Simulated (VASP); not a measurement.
Crystal: Mg.

```xyz
2
Lattice="3.2093 0.0000 0.0000 -1.6046 2.7793 0.0000 0.0000 0.0000 5.2103" Properties=species:S:1:pos:R:3 pbc="T T T"
Mg    0.0000    1.8529    1.3026
Mg    1.6047    0.9264    3.9077
```

* Program: VASP 6.6.1
* Task: relaxation of volume and atoms at fixed shape
* Functional: LDA
* Potentials or basis: VASP PAW LDA potentials, release 64 (Mg_sv)
* Cutoff: 600 eV
* k mesh: 16 × 16 × 9
* Occupations: fermi-dirac, width 0.1 eV
* Spin: no spin polarisation

At the start: pressure -2.7 GPa; volume 23.24 Å³/atom.

Problem. Where does the relaxation end?

Solution. Over 3 steps the energy falls by 17.1 meV/atom and the volume is 21.39 Å³/atom (-7.9 %); space group P6_3/mmc (No. 194, to 0.1 Å) before and after.

Step by step:
```csv
step,energy change (eV),largest force (eV/Å),pressure (GPa),volume (Å³)
1,0.0000,0.0000,-2.75,46.47
2,-0.0309,0.0000,-0.94,43.85
3,-0.0342,0.0000,-0.04,42.78
```

Final structure:
```xyz
2
Lattice="3.1219 0.0000 0.0000 -1.5609 2.7036 0.0000 0.0000 0.0000 5.0684" Properties=species:S:1:pos:R:3 pbc="T T T"
Mg    0.0000    1.8024    1.2671
Mg    1.5609    0.9012    3.8013
```

Caveat: the cutoff is under 1.25 times the usual one of these potentials, so pressure, stress and relaxed cells hold a basis-set (Pulay) error.

A closer look at the VASP input:

A setting needs another look in the VASP run above. ENCUT = 600 eV leaves little margin over the default cutoff (ENMAX) of the Mg_sv potential. An incomplete basis shows most in the stress, where it acts as a false pressure (Pulay stress), and so also in a relaxed cell. The usual choice for stresses is about 1.3 times the largest ENMAX.

The run was repeated with this line in the INCAR, and nothing else changed:

```
ENCUT = 650
```

|  | first run | second run |
| --- | --- | --- |
| relaxed volume per atom (Å³) | 21.39 | 21.27 |
| relaxed length of the first cell vector (Å) | 3.122 | 3.116 |
| relaxed length of the third cell vector (Å) | 5.068 | 5.059 |

With the change the relaxed volume per atom shrinks by 0.12 Å³ (0.6 %). As far as this setting goes, the second run's values are the better ones. The other settings and the input cell are as before, and weren't tested.

Both runs used VASP 6.6.1, the later one in a build with local bug fixes that don't change this comparison. The second took 192 s on one core of an Intel Xeon Platinum 8259CL, on a shared host.

Launch command:

```sh
cat potpaw_LDA.64/Mg_sv/POTCAR > POTCAR
mpirun -np 1 vasp_std > vasp.out
```
